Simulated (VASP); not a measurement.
# Ge3N (Fm-3m) in VASP: further runs, part 2 of 2

VASP 6.6.1. Earlier steps stand in the parts before.

**5. Relaxation of cell and atoms, PBE**

This run uses another cell than the first one, of 19.31 Å³/atom.

Input file INCAR:

```
ALGO = Normal
EDIFF = 1E-7
EDIFFG = -0.04
ENCUT = 600
GGA = PE
IBRION = 2
ISIF = 3
ISMEAR = 0
LASPH = True
LCHARG = False
LREAL = False
LWAVE = False
NELM = 60
NSW = 90
PREC = Accurate
SIGMA = 0.1
```

Input file KPOINTS:

```
k-points
0
Gamma
  4 4 4
```

Input file POSCAR:

```
Ge3N
1.0
    0.0000000000      3.3798713500      3.3798713500
    3.3798713500      0.0000000000      3.3798713500
    3.3798713500      3.3798713500      0.0000000000
Ge N
3 1
Direct
    0.2500000000      0.2500000000      0.2500000000
    0.7500000000      0.7500000000      0.7500000000
    0.5000000000      0.5000000000      0.5000000000
    0.0000000000      0.0000000000      0.0000000000
```

Potentials or basis: VASP PAW PBE potentials, release 64 (Ge_d, N).

Command:

```console
cat potpaw_PBE.64/Ge_d/POTCAR potpaw_PBE.64/N/POTCAR > POTCAR
mpirun -np 1 vasp_std > vasp.out
```

OUTCAR:

```text
EDIFF = 1E-7
   EDIFFG = -0.04
   ENCUT = 600
   GGA = PE
   IBRION = 2
   ISIF = 3
   ISMEAR = 0
   LASPH = True
   LREAL = False
   NELM = 60
   NSW = 90
   PREC = Accurate

 ion  position               nearest neighbor table
   1  0.250  0.250  0.250-
   2  0.750  0.750  0.750-
   3  0.500  0.500  0.500-
   4  0.000  0.000  0.000-

  LATTYP: Found a face centered cubic cell.
 ALAT       =     6.7597427000

  Lattice vectors:

 A1 = (   0.0000000000,   3.3798713500,   3.3798713500)
 A2 = (   3.3798713500,   0.0000000000,   3.3798713500)
 A3 = (   3.3798713500,   3.3798713500,   0.0000000000)

Analysis of symmetry for initial positions (statically):
=====================================================================
 Subroutine PRICEL returns:
 Original cell was already a primitive cell.

 Routine SETGRP: Setting up the symmetry group for a
 face centered cubic supercell.

 Subroutine GETGRP returns: Found 48 space group operations
 (whereof 48 operations were pure point group operations)
 out of a pool of 48 trial point group operations.

The static configuration has the point symmetry O_h .

[... 136 lines left out ...]
 NGX is ok and might be reduce to    40
   NGX = 19   NGY = 19   NGZ = 19

--------------------------------------- Ionic step        1  -------------------------------------------

 number of electron      47.0000025 magnetization

 Free energy of the ion-electron system (eV)
  ---------------------------------------------------
  ext. energy  EPLUGINS =         0.00000000
  ---------------------------------------------------
  free energy    TOTEN  =       -16.78190992 eV

  energy without entropy =      -16.75877748  energy(sigma->0) =      -16.77034370

------------------------ aborting loop because EDIFF is reached ----------------------------------------

  FORCE on cell =-STRESS in cart. coord.  units (eV):
  Direction    XX          YY          ZZ          XY          YZ          ZX
  --------------------------------------------------------------------------------------
  -------------------------------------------------------------------------------------
  Total       -5.8457844     -5.8457844     -5.8457844     -0.0000000      0.0000000      0.0000000
  in kB     -121.2894057   -121.2894057   -121.2894057     -0.0000000      0.0000000      0.0000000
  external PRESSURE =    -121.2894057 kB  Pullay stress =       0.0000000 kB
[... 63 lines left out ...]
--------------------------------------- Ionic step        3  -------------------------------------------

 number of electron      46.9999998 magnetization

 Free energy of the ion-electron system (eV)
  ---------------------------------------------------
  ext. energy  EPLUGINS =         0.00000000
  ---------------------------------------------------
  free energy    TOTEN  =       -17.53231121 eV

  energy without entropy =      -17.51160379  energy(sigma->0) =      -17.52195750

 E-fermi :   7.0697     XC(G=0): -11.6471

 val. band max:        7.0479197620   @ k =   0.5000   0.2500   0.0000
 cond. band min:       7.2073886882   @ k =   0.5000   0.5000   0.0000
 fundamental gap:      0.1594689262
 Fermi energy:         7.0697084464

 k-point     1 :       0.0000    0.0000    0.0000
  band No.  band energies     occupation
      1     -18.1876      2.00000
      2     -18.1876      2.00000
      3     -18.1522      2.00000
      4     -18.1522      2.00000
      5     -18.1522      2.00000
      6     -18.1305      2.00000
[... 268 lines left out ...]
  FREE ENERGIE OF THE ION-ELECTRON SYSTEM (eV)
  ---------------------------------------------------
  free  energy   TOTEN  =       -17.5323112069 eV

  energy  without entropy=      -17.5116037932  energy(sigma->0) =      -17.52195750

 reached required accuracy - stopping structural energy minimisation
```

CONTCAR:

```text
Ge3N
   1.00000000000000
    -0.0000000000000000    3.1297894203538932    3.1297894203538932
     3.1297894203538932    0.0000000000000000    3.1297894203538932
     3.1297894203538932    3.1297894203538932   -0.0000000000000000
  Ge              N
     3     1
Direct
     0.2500000000000000    0.2500000000000000    0.2500000000000000
     0.7500000000000000    0.7500000000000000    0.7500000000000000
     0.5000000000000000    0.5000000000000000    0.5000000000000000
     0.0000000000000000    0.0000000000000000    0.0000000000000000

  0.00000000E+00  0.00000000E+00  0.00000000E+00
  0.00000000E+00  0.00000000E+00  0.00000000E+00
  0.00000000E+00  0.00000000E+00  0.00000000E+00
  0.00000000E+00  0.00000000E+00  0.00000000E+00
```

Run time: 2.8 min. Hardware: 1 thread of Intel Xeon 8259CL, shared host; peak memory 0.25 GiB.

What came out:

```yaml
Free_energy: -17.5323 eV
Relaxed_volume: 15.33 Å³/atom
Relaxed_cell: a = 4.426 Å, b = 4.426 Å, c = 4.426 Å, α = 60.00°, β = 60.00°, γ = 60.00°
Space_group_after_relaxing_to_0.1_Å: Fm-3m (No. 225)
Energy_gained_by_relaxing: 187.6 meV/atom
Ionic_steps: 3
Pressure_after_relaxing: -0.1 GPa
```

The path:
| step | energy change (eV) | largest force (eV/Å) | pressure (GPa) | volume (Å³) |
| --- | --- | --- | --- | --- |
| 1 | 0.0000 | 0.0000 | -12.13 | 77.22 |
| 2 | -0.7480 | 0.0000 | -1.03 | 62.01 |
| 3 | -0.7504 | 0.0000 | -0.05 | 61.32 |

Final structure:
```
Ge N
1.0
     0.00000    3.12979    3.12979
     3.12979    0.00000    3.12979
     3.12979    3.12979    0.00000
Ge N
3 1
Direct
  0.25000 0.25000 0.25000
  0.75000 0.75000 0.75000
  0.50000 0.50000 0.50000
  0.00000 0.00000 0.00000
```

Levels at points of the mesh, in eV from the Fermi level:
| k point | band 20 | band 21 | band 22 | band 23 | band 24 | band 25 | band 26 | band 27 | band 28 |
| --- | --- | --- | --- | --- | --- | --- | --- | --- | --- |
| (0.00, 0.00, 0.00) | -2.60 | -2.60 | -2.21 | -1.67 | -1.67 | -1.67 | -0.81 | -0.81 | -0.81 |
| (0.50, 0.00, 0.00) | -3.30 | -3.30 | -3.01 | -3.01 | -0.29 | 0.91 | 2.25 | 2.25 | 5.42 |
| (0.50, 0.50, 0.00) | -5.79 | -5.79 | 0.14 | 0.48 | 0.48 | 1.40 | 4.05 | 4.05 | 4.85 |

Caveat: the k points lie up to 0.43 Å⁻¹ apart in the final cell; the volume moved by over 15 % at a fixed basis, so the end points are rough; the highest band isn't always empty, so the run may have too few bands.

**6. The runs side by side**

| task | cell | k mesh | cutoff (eV) | gap on the mesh (eV) | pressure (GPa) |
| --- | --- | --- | --- | --- | --- |
| single point | a = 4.428 Å, angles 60.0°, 4 atoms | 4 × 4 × 4 | 520 | none | -0.1 |
| single point | a = 4.780 Å, angles 60.0°, 4 atoms | 4 × 4 × 4 | 520 | none | -12.1 |
| single point | a = 4.441 Å, angles 60.0°, 4 atoms | 6 × 6 × 6 | 520 | none | -0.2 |
| relaxation of cell and atoms | relaxed from a = 4.780 Å, angles 60.0°, 4 atoms | 4 × 4 × 4 | 600 | - | -0.1 |

Alike in all rows: level PBE; potentials or basis VASP PAW PBE potentials, release 64 (Ge_d, N); no spin polarisation; smearing gaussian 0.1 eV.

Caveats: some runs use coarse meshes; the volume moved by over 15 % at a fixed basis, so the end points are rough (at least some runs); the highest band isn't always empty, so the run may have too few bands (at least some runs).

Total energies depend on the potentials used, so only differences within one code and one set of settings carry meaning.

A closer look at the VASP input:

The output of one of the VASP runs behind these results (Ge3N, PBE, 4×4×4 mesh) holds a warning:

```
Your highest band is occupied at some k-points! Unless you are
performing a calculation for an insulator or semiconductor, without
unoccupied bands, you have included TOO FEW BANDS!! Please increase
the parameter NBANDS in file INCAR to ensure that the highest band
is unoccupied at all k-points. It is always recommended to include
a few unoccupied bands to accelerate the convergence of
molecular-dynamics runs (even for insulators or semiconductors),
since the presence of unoccupied bands improves wavefunction
prediction and helps to suppress 'band-crossings'.
```

With 28 bands the highest one wasn't always empty. A run without an empty band can't tell whether further states should be occupied, and if they should, its results are off.

The run was repeated with this line in the INCAR, all else as before:

```
NBANDS = 40
```

The warning no longer appears.

|  | first run | second run |
| --- | --- | --- |
| energy per atom, σ → 0 (eV) | -4.3805 | -4.3805 |
| relaxed volume per atom (Å³) | 15.33 | 15.33 |
| relaxed length of the first cell vector (Å) | 4.426 | 4.427 |

Here the values hardly move, which could only be known by checking.

Both runs used VASP 6.6.1, the later one in a build with local bug fixes. The second took 132 s on one core of an Intel Xeon Platinum 8375C, on a shared host.
